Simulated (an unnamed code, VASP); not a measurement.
**PtS2 in two plane-wave programs**

Aim: how closely do two programs agree when they are given the same cell, functional and k mesh? The structure shown is the start of the unnamed-code relaxation below; VASP solves that cell, so the two are compared at the walk's first step.

Calculated with the unnamed code; plane waves, with VASP 6.6.1 beside it; single point at PBE.

### 1. Starting point

The cell holds 3 atoms: 1 Pt and 2 S. Cell: a = 3.520 Å, b = 3.520 Å, c = 30.000 Å, α = 90.0°, β = 90.0°, γ = 120.0°. Vacuum lies along c. The height across the vacuum is the one that the program set for its solve, not the one typed.

### 2. The unnamed code: relaxation, PBE

The unnamed code runs on its PAW soft_1 files.

The two programs are compared at the cell with which this relaxation starts, whose forces are those of its first step.

The input, input.yaml:

```yaml
crystal:
  lattice:
    - [3.52, 0.0, 0.0]
    - [-1.76, 3.04841, 0.0]
    - [0.0, 0.0, 20.0]
  atoms:
    - { symbol: Pt, position: [0.333333, 0.666667, 0.5] }
    - { symbol: S, position: [0.666667, 0.333333, 0.5775] }
    - { symbol: S, position: [0.666667, 0.333333, 0.4225] }
  periodic: [true, true, false]
kpoints:
  mp_grid: { grid: [6, 6, 1] }
hamiltonian:
  xc: pbe
  pseudopotentials: { kind: paw, paw: { folder: soft_1 } }
scf:
  occupations: { method: gaussian, width: 0.1 }
output:
  forces: true
  stress: true
  eigenvalues: true
relax:
  adjacent_minimum: "off"
  f_tol: 0.05
  max_steps: 80
  cell: { stress_2d_tol: 0.02 }
```

The run is started by

```
> dft run input.yaml --threads 4 --pin off --max-ram 16384MiB --backend cpu --events-out ev --progress --plain --runs-dir out
```

Numbers of over 12 decimals in the logs are rounded to 6 here.

Output:

```text
Warning: crystal.periodic: the lattice vector that does not repeat stood 0.000° off the slab's normal, 20.000 Å along it as the deck builds it. The run solves the slab on a vector along the normal, 30.000 Å long, with every atom where it was (on the deck's vector they left 16.90 Å outside them, and the widest stretch free of ions among them is 1.55 Å). A fractional position that the run reports is one of the run's ce [...]
Warning: the atoms were moved onto the symmetric positions of the space group found under crystal.symmetry.tolerance 1.0e-5 (fractional; no operation is sought that the atoms, as they stand in a round, miss by more than twice it, and no atom is moved by as much as it), and the run uses the moved positions. Before a round's move an operation carried an atom to 4.69e-6 Å from where it should land, the largest such dist [...]
[...]
SCF iter   4: F=—  HF=-14328.152414 eV  |F-HF|=—  |Δ(HF+E_count)|=   4.43e-5  Δρ=1.06e-4  dr2=1.05e-4  ethr=1.21e-6  ⟨swp⟩=3.1  Hψ=236  notcnv=0
SCF iter   5: F=—  HF=-14328.152514 eV  |F-HF|=—  |Δ(HF+E_count)|=   9.97e-5  Δρ=3.56e-5  dr2=1.12e-5  ethr=3.50e-7  ⟨swp⟩=1.9  Hψ=175  notcnv=0
SCF iter   6: F=-14328.152514 eV  HF=-14328.152514 eV  |F-HF|=1.13e-7  |Δ(HF+E_count)|=   4.82e-7  Δρ=7.85e-6  dr2=2.75e-7  ethr=1.00e-9  ⟨swp⟩=12.6  Hψ=1116  notcnv=0
SCF 3 converged in 6 iterations: F = -14328.152514 eV  dr2 = 2.75e-7
relax step   3: F+E_penalty+E_count = -14328.15251427 eV  Δ(F+E_penalty+E_count) = -1.924e-2 eV  max|allowed force component| = 7.431e-2 eV/Å  Δτ_max = 0.0504 Å  P = -0.594 N/m  Ω = 314.848 Å³  energy of the carried Pulay correction = +2.182e-4 eV  fix = [c, alpha, beta]  reactions: c -0.000 N/m  (6 SCF iters, dr2 threshold 3.00e-7 eV, accepted)
[...]
relax step   4: F+E_penalty+E_count = -14328.15412995 eV  Δ(F+E_penalty+E_count) = -1.616e-3 eV  max|allowed force component| = 8.827e-3 eV/Å  Δτ_max = 0.0009 Å  P = -0.163 N/m  Ω = 312.792 Å³  energy of the carried Pulay correction = +2.826e-4 eV  fix = [c, alpha, beta]  reactions: c -0.000 N/m  (5 SCF iters, dr2 threshold 3.00e-7 eV, accepted)
[...]
relax step   5: F+E_penalty+E_count = -14328.15434121 eV  Δ(F+E_penalty+E_count) = -2.113e-4 eV  max|allowed force component| = 9.105e-4 eV/Å  Δτ_max = 0.0030 Å  P = +0.005 N/m  Ω = 311.598 Å³  energy of the carried Pulay correction = +3.202e-4 eV  fix = [c, alpha, beta]  reactions: c +0.000 N/m  (6 SCF iters, dr2 threshold 3.88e-8 eV, accepted)
[...]
relax step   6: F+E_penalty+E_count = -14328.15393031 eV  Δ(F+E_penalty+E_count) = +4.109e-4 eV  max|allowed force component| = 1.195e-3 eV/Å  Δτ_max = 0.0000 Å  P = +0.010 N/m  Ω = 311.598 Å³  fix = [c, alpha, beta]  reactions: c +0.000 N/m  stress off target by 9.92e-3 N/m on what of the cell is left free  SCF on the basis re-selected at this cell (its energy is not comparable with the rows above)  (7 SCF iters)
basis re-selected at this cell: Δ(F+E_penalty+E_count) = +4.109e-4 eV, ΔP = +0.005 N/m vs the last step (what re-selecting the basis moved, of the pressure what is left beyond the Pulay correction that the steps carried, after the strain that the cell walked since its last selection, with what the two solves' SCF thresholds leave and, on support functions, any second-order correction that the steps lacked; it is no m [...]
SCF converged after 7 iterations
Free energy (F): -14328.153930 eV
Harris-Foulkes:  -14328.153930 eV  (|F-HF|=1.64e-11)
Internal energy: -14328.134230 eV  (E = F + TS)
E sigma→0 (E₀):  -14328.144080 eV
Entropy (-TS):   -0.019701 eV (-6.567 meV/atom)
Fermi energy:    -5.311540 eV
--- Per-component energies (eV) ---
  E_band       = -800.056331
  E_kinetic    = 802.908219
  E_local      = -52028.716537  (includes V_loc(G=0)·N_el)
  E_nonlocal   = 273.163333
  E_hartree    = 25461.049025
  E_xc         = -407.169215
  E_vxc        = -432.875203  (∫ρ·V_xc dr)
  E_paw        = -10700.672122  (= ΣΔE_a)
  E_vpaw       = -336.635285  (= ΣTr[D̂ρ^β])
  E_aug_tail   = 0.001118  (compensation charges beyond the density's cutoff)
  E_ewald      = 22271.301950
  E_smearing   = -0.019701  (= −TS)
  E_closure    = 0.000000  (closes the sum)
  Σ components = -14328.153930   (vs F -14328.153930, Δ=0.00e0)
--- Forces (eV/Å), atoms counted from 1 ---
  atom   1  Pt     0.00000000     0.00000000     0.00000000
  atom   2  S      0.00000000    -0.00000000     0.00119526
  atom   3  S      0.00000000    -0.00000000    -0.00119526
  max |Σ_I F_I| component: 1.11e-16 eV/Å
--- 2D stress c σ (N/m, compression-positive) ---
        0.009924       0.000000       0.000000
       -0.000000       0.009924       0.000000
        0.000000       0.000000       0.000000
  P = ½ c Tr σ = 0.0099 N/m
--- Band table (eV; the first three rows and the last of 7) ---
  k-point 0: bands = ["-104.4892", "-58.8639", "-58.5203", "-58.5203", "-20.3907", "-18.4803", "-11.8866", "-10.6199", "-10.6199", "-9.8673", "-9.8673", "-7.6677", "-6.9563", "-4.9373", "-4.9373", "-4.5763", "-4.5763", "-2.1288", "-0.4456"]
  k-point 1: bands = ["-104.4890", "-58.8630", "-58.5273", "-58.5221", "-20.1101", "-18.3815", "-11.6280", "-10.9506", "-10.3156", "-10.1251", "-10.1023", "-8.0488", "-6.8293", "-5.4058", "-5.3361", "-5.1048", "-4.6225", "-0.9416", "-0.0321"]
  k-point 2: bands = ["-104.4887", "-58.8612", "-58.5413", "-58.5257", "-19.4723", "-18.1670", "-11.9076", "-10.7210", "-10.5588", "-10.5104", "-9.5376", "-8.7040", "-7.5723", "-6.3126", "-6.1627", "-4.7612", "-4.1099", "-0.8865", "0.7078"]
  k-point 6: bands = ["-104.4885", "-58.8598", "-58.5416", "-58.5385", "-18.9252", "-17.9707", "-11.8086", "-11.5322", "-10.3208", "-10.2649", "-8.9707", "-8.8001", "-8.5525", "-8.2578", "-5.8200", "-4.5763", "-4.1029", "-0.2894", "0.0747"]
--- Relaxed structure (5 steps of the walk, 5 accepted, 1 SCFs on fresh bases) ---
  F+E_penalty+E_count = -14328.15393031 eV   max|allowed force component| = 1.195e-3 eV/Å   (the final SCF, on the basis selected at the relaxed cell)
  cell:  # Å, volume = 311.5976 Å³
    - [3.463148, 0.0, 0.0]
    - [-1.731574, 2.999174, 0.0]
    - [0.0, 0.0, 30.0]
  atoms:
    - { symbol: Pt, position: [0.333333, 0.666667, 0.333333] }
    - { symbol: S, position: [0.666667, 0.333333, 0.380305] }
    - { symbol: S, position: [0.666667, 0.333333, 0.286362] }
```

Run time: 9.1 s. Hardware: 4 threads of Arm Neoverse V1, shared host; peak memory 0.54 GiB.

### 3. VASP: single point, PBE, start cell, pair 1

The same cell, functional, mesh and smearing now go to VASP, with its own data sets.

Lines of VASP's logs that name or quote its potential files are left out.

The input, INCAR:

```
SYSTEM = PtS2
PREC = Accurate
ENCUT = 400
EDIFF = 1E-06
NELM = 120
ISMEAR = 0
SIGMA = 0.1
LREAL = .FALSE.
ALGO = Normal
GGA = PE
NBANDS = 17
LASPH = .TRUE.
LORBIT = 11
LWAVE = .FALSE.
LCHARG = .FALSE.
ISIF = 2
LDIPOL = .TRUE.
IDIPOL = 3
DIPOL = 0.5 0.5 0.333
LVHAR = .TRUE.
GGA_COMPAT = .FALSE.
NELMDL = -8
KPAR = 2
```

The input, POSCAR:

```
PtS2
1.0
    3.5200000000      0.0000000000      0.0000000000
   -1.7600000000      3.0484100000      0.0000000000
    0.0000000000      0.0000000000     30.0000000000
Pt S
1 2
Direct
    0.3333332787      0.6666665573      0.3333333333
    0.6666667213      0.3333334427      0.3850000000
    0.6666667213      0.3333334427      0.2816666667
```

The input, KPOINTS:

```
Automatic mesh
0
Gamma
6 6 1
0 0 0
```

PAW data sets: Pt and S (PBE family, release 64).

The run is started by

```
> mpirun -np 2 vasp_std
```

Output:

```text
[banner, memory and clock lines left out]
running    2 mpi-ranks, on    1 nodes
 distrk:  each k-point on    1 cores,    2 groups
 distr:  one band on    1 cores,    1 groups

 POSCAR found type information on POSCAR PtS
 POSCAR found :  2 types and       3 ions
 LDA part: xc-table for (Slater+PW92), standard interpolation
 POSCAR, INCAR and KPOINTS ok, starting setup
 FFT: planning ... GRIDC
 FFT: planning ... GRID_SOFT
 FFT: planning ... GRID
 WAVECAR not read
 entering main loop
       N       E                     dE             d eps       ncg     rms          rms(c)
DAV:   1     0.157513250226E+03    0.15751E+03   -0.60771E+03   238   0.739E+02
DAV:   2     0.325577403441E+01   -0.15426E+03   -0.14483E+03   383   0.153E+02
DAV:   3    -0.140571925355E+02   -0.17313E+02   -0.17127E+02   287   0.661E+01
DAV:   4    -0.144129123363E+02   -0.35572E+00   -0.35437E+00   320   0.113E+01
DAV:   5    -0.144193891160E+02   -0.64768E-02   -0.64757E-02   321   0.147E+00
DAV:   6    -0.144196659019E+02   -0.27679E-03   -0.27678E-03   330   0.289E-01
DAV:   7    -0.144196751124E+02   -0.92105E-05   -0.92109E-05   314   0.423E-02
DAV:   8    -0.144196756915E+02   -0.57905E-06   -0.57897E-06   330   0.943E-03    0.140E+01
DAV:   9    -0.140649930202E+02    0.35468E+00   -0.71615E+00   322   0.248E+01    0.122E+01
DAV:  10    -0.133497596132E+02    0.71523E+00   -0.24799E+00   289   0.155E+01    0.508E+00
DAV:  11    -0.133589313252E+02   -0.91717E-02   -0.26860E-01   291   0.299E+00    0.118E+00
DAV:  12    -0.133402182014E+02    0.18713E-01   -0.43223E-02   285   0.191E+00    0.417E-01
DAV:  13    -0.133402040764E+02    0.14125E-04   -0.83017E-03   300   0.509E-01    0.977E-02
DAV:  14    -0.133401981024E+02    0.59740E-05   -0.29733E-04   317   0.148E-01    0.585E-02
DAV:  15    -0.133401907941E+02    0.73082E-05   -0.17520E-05   276   0.295E-02    0.342E-02
DAV:  16    -0.133401852116E+02    0.55825E-05   -0.34153E-05   291   0.308E-02    0.185E-02
DAV:  17    -0.133401861967E+02   -0.98503E-06   -0.93168E-06   293   0.194E-02
   1 F= -.13340186E+02 E0= -.13330565E+02  d E =-.192415E-01
```

OUTCAR, selected parts (step 3):

```text
ion  position               nearest neighbor table
   1  0.333  0.667  0.333-   3 2.56   3 2.56   2 2.56   2 2.56   3 2.56   2 2.56
   2  0.667  0.333  0.385-   1 2.56   1 2.56   1 2.56
   3  0.667  0.333  0.282-   1 2.56   1 2.56   1 2.56

  LATTYP: Found a hexagonal cell.
 ALAT       =     3.5200000000
 C/A-ratio  =     8.5227272727

 Subroutine GETGRP returns: Found 12 space group operations
 (whereof  6 operations were pure point group operations)

The static configuration has the point symmetry C_3v.
 The point group associated with its full space group is D_3h.

 Found      7 irreducible k-points:

   k-points           NKPTS =      7   k-points in BZ     NKDIM =      7   number of bands    NBANDS=     17

   dimension x,y,z NGX =    24 NGY =   24 NGZ =  196
   dimension x,y,z NGXF=    48 NGYF=   48 NGZF=  392

   ENCUT  =  400.0 eV  29.40 Ry    5.42 a.u.   5.74  5.74 48.92*2*pi/ulx,y,z

   NELECT =      22.0000    total number of electrons

 k-points in reciprocal lattice and weights: Automatic mesh
   0.00000000  0.00000000  0.00000000       0.028
   0.16666667 -0.00000000  0.00000000       0.167
   0.33333333  0.00000000  0.00000000       0.167
   0.50000000  0.00000000  0.00000000       0.083
   0.16666667  0.16666667  0.00000000       0.167
   0.33333333  0.16666667  0.00000000       0.333
   0.33333333  0.33333333  0.00000000       0.056

 dipolmoment           0.000000      0.000000     -0.000004 electrons x Angstroem

 average (electrostatic) potential at core
       1 -77.7888       2 -95.7019       3 -95.7019

 E-fermi :  -3.4494

 k-point     1 :       0.0000    0.0000    0.0000
  band No.  band energies     occupation
    ...
      5      -7.6087      2.00000
      6      -7.1830      2.00000
      7      -7.1829      2.00000
      8      -5.7426      2.00000
      9      -5.1916      2.00000
     10      -3.0228      0.00000
     11      -3.0228      0.00000
     12      -2.8144      0.00000
     13      -2.8144      0.00000
     14      -0.2282      0.00000
    ...

 k-point     2 :       0.1667   -0.0000    0.0000
  band No.  band energies     occupation
    ...
      7      -7.3463      2.00000
      8      -6.0106      2.00000
      9      -5.0192      2.00000
     10      -3.5205      1.68544
     11      -3.4670      1.19740
     12      -3.2214      0.00126
     13      -2.7986      0.00000
     14       0.7582      0.00000
     15       2.0627      0.00000
     16       2.0866      0.00000
    ...

 k-point     3 :       0.3333    0.0000    0.0000
  band No.  band energies     occupation
    ...
      7      -6.6828      2.00000
      8      -6.3541      2.00000
      9      -5.6727      2.00000
     10      -4.1924      2.00000
     11      -4.0511      2.00000
     12      -3.0280      0.00000
     13      -2.4483      0.00000
     14       0.7953      0.00000
     15       2.5670      0.00000
     16       3.2420      0.00000
    ...

  Total       -3.8498364     -3.8498378     -5.1016946      0.0000000      0.0000000      0.0000000
  in kB      -19.1608846    -19.1608919    -25.3914639      0.0000000      0.0000000      0.0000000
  external PRESSURE =     -21.2377468 kB  Pullay stress =       0.0000000 kB

  energy-cutoff  :      400.00
  volume of cell :      321.91
      direct lattice vectors                 reciprocal lattice vectors
     3.520000000  0.000000000  0.000000000     0.284090909  0.164019932  0.000000000
    -1.760000000  3.048410000  0.000000000     0.000000000  0.328039863  0.000000000
     0.000000000  0.000000000 30.000000000     0.000000000  0.000000000  0.033333333

 POSITION                                       TOTAL-FORCE (eV/Angst)
 -----------------------------------------------------------------------------------
      0.00000      2.03227     10.00000        -0.000000      0.000000     -0.000000
      1.76000      1.01614     11.55000         0.000000      0.000000     -1.643044
      1.76000      1.01614      8.45000         0.000000      0.000000      1.643044
 -----------------------------------------------------------------------------------
    total drift:                                0.000000     -0.000260     -0.000003

  FREE ENERGIE OF THE ION-ELECTRON SYSTEM (eV)
  ---------------------------------------------------
  free  energy   TOTEN  =       -13.3401861967 eV

  energy  without entropy=      -13.3209446721  energy(sigma->0) =      -13.33056543

 vacuum level on the upper side and lower side of the slab         2.073         2.073

 total charge
# of ion       s       p       d       tot
------------------------------------------
    1        0.570   0.513   7.927   9.011
    2        1.385   2.143   0.000   3.528
    3        1.385   2.143   0.000   3.528
--------------------------------------------------
tot          3.341   4.800   7.927  16.068

[... 3 further parts left out ...]
```

The run ends at a pressure of -2.12 GPa, with forces up to 1.6 eV/Å.

### 4. Side by side

Known differences besides the potentials themselves: the unnamed code cuts the interaction across the vacuum, VASP repeats the sheet with a dipole correction; the data sets hold 30 valence electrons in the unnamed code (on its PAW soft_1 files) and 22 in VASP; the unnamed code takes its cutoff from its data sets, VASP runs at 400 eV. Total energies have different zeros and are not compared.

Forces (eV/Å; atoms numbered as in POSCAR):

| atom | unnamed code x, y, z | VASP x, y, z |
| --- | --- | --- |
| Pt1 | 0.000, 0.000, 0.000 | 0.000, 0.000, 0.000 |
| S2 | 0.000, 0.000, -1.618 | 0.000, 0.000, -1.643 |
| S3 | 0.000, 0.000, 1.618 | 0.000, 0.000, 1.643 |

The forces differ by 12 meV/Å r.m.s., which is 1.5 % of the r.m.s. force of 0.775 eV/Å (both taken over all components). With vacuum in the cell, a pressure given here is an average over mostly empty space and none of the material.

### 5. The unnamed code: relaxation, PBE

The two programs are compared at the cell with which this relaxation starts, whose forces are those of its first step.

The structure compared here is the start of the unnamed-code relaxation; VASP solves that cell, so the two are compared at the walk's first step.

The input, input.yaml:

```yaml
crystal:
  lattice:
    - [3.4631482744, 0.0, 0.0]
    - [-1.7315741372, 2.9991743827, 0.0]
    - [0.0, 0.0, 30.0]
  atoms:
    - { symbol: Pt, position: [0.3333333333, 0.6666666667, 0.3333333333] }
    - { symbol: S, position: [0.6666666667, 0.3333333333, 0.3803046162] }
    - { symbol: S, position: [0.6666666667, 0.3333333333, 0.2863620505] }
  periodic: [true, true, false]
kpoints:
  mp_grid: { grid: [15, 15, 1] }
hamiltonian:
  xc: pbe
  pseudopotentials: { kind: paw, paw: { folder: soft_1 } }
scf:
  occupations: { method: gaussian, width: 0.1 }
output:
  forces: true
  stress: true
  eigenvalues: true
  write_density: true
  write_potential: true
  elf: true
  volumetric_format: npy
relax:
  adjacent_minimum: "off"
  f_tol: 0.005
  max_steps: 80
  cell: { stress_2d_tol: 0.02 }
```

The run is started by

```
> dft run input.yaml --threads 4 --pin off --max-ram 16384MiB --backend cpu --events-out ev --progress --plain --runs-dir out
```

Output:

```text
[...]
Crystal: 3 atoms, lattice volume = 311.598 Å³
Basis set: ecut = 420 eV, 6071 PW (Γ), exchange–correlation on 48×48×432 points (8 copies of the dense FFT grid, shifted against one another)
Bands: 19, of which v1, the nominal top of the filled ones, is band 15 counted from 1 (14 counted from 0)
Symmetry: 12 space group operations
[...]
--- Relaxed structure (4 steps of the walk, 4 accepted, 1 SCFs on fresh bases) ---
[...]
cell:  # Å, volume = 315.3843 Å³
    - [3.484128, 0, 0.0]
    - [-1.742064, 3.017343, 0.0]
    - [0.0, 0.0, 30.0]
  atoms:
    - { symbol: Pt, position: [0.333333, 0.666667, 0.333333] }
    - { symbol: S, position: [0.666667, 0.333333, 0.379677] }
    - { symbol: S, position: [0.666667, 0.333333, 0.286989] }
[key lines of the parts left out:]
SCF converged after 6 iterations
Free energy (F): -14328.153563 eV
Fermi energy:    -5.207573 eV
P = ½ c Tr σ = 0.0029 N/m
```

The job ended after 28 s (4 threads of Arm Neoverse V1, shared host; peak memory 0.63 GiB).

### 6. VASP: single point, PBE, start cell, pair 2

The same cell, functional, mesh and smearing now go to VASP, with its own data sets.

INCAR is that of step 3.

The input, POSCAR:

```
PtS2
1.0
    3.4631480000      0.0000000000      0.0000000000
   -1.7315740000      2.9991740000      0.0000000000
    0.0000000000      0.0000000000     30.0000000000
Pt S
1 2
Direct
    0.3333334445      0.6666668890      0.3333333333
    0.6666667222      0.3333334445      0.3803046000
    0.6666667222      0.3333334445      0.2863620667
```

The input, KPOINTS:

```
Automatic mesh
0
Gamma
15 15 1
0 0 0
```

The run is started by

```
> mpirun -np 2 vasp_std
```

Output:

```text
[... set-up lines as in an earlier step ...]
 entering main loop
       N       E                     dE             d eps       ncg     rms          rms(c)
DAV:   1     0.164335017083E+03    0.16434E+03   -0.62180E+03   918   0.747E+02
DAV:   2     0.358840478509E+01   -0.16075E+03   -0.15288E+03  1554   0.158E+02
DAV:   3    -0.143437558782E+02   -0.17932E+02   -0.17730E+02  1119   0.670E+01
DAV:   4    -0.147110283152E+02   -0.36727E+00   -0.36421E+00  1245   0.112E+01
[...]
DAV:  15    -0.136618070648E+02    0.51265E-05   -0.14641E-04  1196   0.937E-02    0.778E-02
DAV:  16    -0.136617982548E+02    0.88099E-05   -0.37785E-05  1250   0.441E-02    0.390E-02
DAV:  17    -0.136617974182E+02    0.83663E-06   -0.43669E-06  1187   0.113E-02
   1 F= -.13661797E+02 E0= -.13655829E+02  d E =-.119369E-01
```

From OUTCAR (step 6):

```text
  Total        0.0125032      0.0125032     -0.3057944      0.0000000      0.0000000      0.0000000
  in kB        0.0642892      0.0642892     -1.5723389      0.0000000      0.0000000      0.0000000
  external PRESSURE =      -0.4812535 kB  Pullay stress =       0.0000000 kB

 POSITION                                       TOTAL-FORCE (eV/Angst)
 -----------------------------------------------------------------------------------
      0.00000      1.99945     10.00000        -0.000000     -0.000000     -0.000000
      1.73157      0.99973     11.40914         0.000000      0.000000     -0.104652
      1.73157      0.99973      8.59086         0.000000      0.000000      0.104652
 -----------------------------------------------------------------------------------
    total drift:                                0.000000     -0.000471      0.000173

  FREE ENERGIE OF THE ION-ELECTRON SYSTEM (eV)
  ---------------------------------------------------
  free  energy   TOTEN  =       -13.6617974182 eV

  energy  without entropy=      -13.6498605172  energy(sigma->0) =      -13.65582897

[... 3 further parts left out ...]
[key lines of the parts left out:]
E-fermi :  -3.0656
```

The run ends at a pressure of -0.05 GPa, with forces up to 0.10 eV/Å.

[end of part 1 of 2]

[Lines on the potential files, build, host, timing and source positions are cut from VASP's logs without a mark.]

[Logs are printed without paths, hosts, clocks, repeated set-up lines and the standing remarks that a program may print on its own settings, such as how far it seeks lower states.]

[Hosts, paths, dates, database ids (printed as entryN), source tags and the programs' standing remarks are cut or masked in the printed files.]
